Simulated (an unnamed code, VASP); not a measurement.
One calculation of Si3Bi, two programs

```xyz
4
Lattice="0.0000 3.3775 3.3775 3.3775 0.0000 3.3775 3.3775 3.3775 0.0000" Properties=species:S:1:pos:R:3 pbc="T T T"
Si    1.6887    1.6887    1.6887
Si    5.0662    5.0662    5.0662
Si    3.3775    3.3775    3.3775
Bi    0.0000    0.0000    0.0000
```

Change from the starting cell: species swapped into the Ti3Os type (Fm-3m, No. 225).

Alike in both runs: task relaxation of cell and atoms; functional PBE; k mesh 12 × 12 × 12; occupations gaussian, width 0.1 eV; no spin polarisation.

|  | VASP | unnamed code |
| --- | --- | --- |
| version | VASP 6.6.1 | unnamed code |
| potentials or method | VASP PAW PBE potentials, release 64 (Si, Bi_d), cutoff 600 eV | scalar-relativistic, plane waves, PAW |
| valence electrons in the cell | 27 | 27 |

|  | VASP | unnamed code | unnamed code less VASP |
| --- | --- | --- | --- |
| gap on the k mesh at the Fermi level, each at its own relaxed structure (eV) | none | none | - |
| relaxed volume (Å³/atom) | 19.88 | 19.89 | +0.003 |
| relaxed length of the cell vector where the two differ most in proportion (Å) | 4.827 | 4.827 | +0.0003 |

A gap of «none» marks a metal or a gap that the smearing closes.

Spin-orbit coupling is off throughout. Noted on VASP's run: too few bands were computed for a metal, which may touch its energy and stress.

Time and hardware:

|  | VASP | unnamed code |
| --- | --- | --- |
| wall time | not given | 16 s |
| run on | 1 core | 1 thread |
| processor | Intel Xeon 8259CL | Intel Xeon 6975P-C (Granite Rapids) |
| launch command | `mpirun -np 1 vasp_std > vasp.out` | `dft run input.yaml --threads 1 --pin off --max-ram 2560MiB --backend cpu --events-out ev --progress --plain --runs-dir out` |

Each run was timed once on a shared host, so it is rough. The unnamed code's time covers its whole relaxation, of 5 steps. The unnamed code was a development build.

A closer look at the VASP input:

There is a warning in the output of the VASP run above:

```
Your highest band is occupied at some k-points! Unless you are
performing a calculation for an insulator or semiconductor, without
unoccupied bands, you have included TOO FEW BANDS!! Please increase
the parameter NBANDS in file INCAR to ensure that the highest band
is unoccupied at all k-points. It is always recommended to include
a few unoccupied bands to accelerate the convergence of
molecular-dynamics runs (even for insulators or semiconductors),
since the presence of unoccupied bands improves wavefunction
prediction and helps to suppress 'band-crossings'.
```

With 17 bands the highest one wasn't always empty. A run without an empty band can't tell whether further states should be occupied, and if they should, its results are off.

The run was repeated with this line in the INCAR, all else as before:

```
NBANDS = 24
```

The warning no longer appears.

|  | first run | second run |
| --- | --- | --- |
| energy per atom, σ → 0 (eV) | -4.3034 | -4.3054 |
| relaxed volume per atom (Å³) | 19.88 | 19.89 |
| relaxed length of the first cell vector (Å) | 4.827 | 4.827 |

With the change the energy per atom falls by 0.0020 eV. As far as this setting goes, the second run's values are the better ones. The other settings and the input cell are as before, and weren't tested.

Both runs used VASP 6.6.1, the later one in a build with local bug fixes that don't change this comparison.
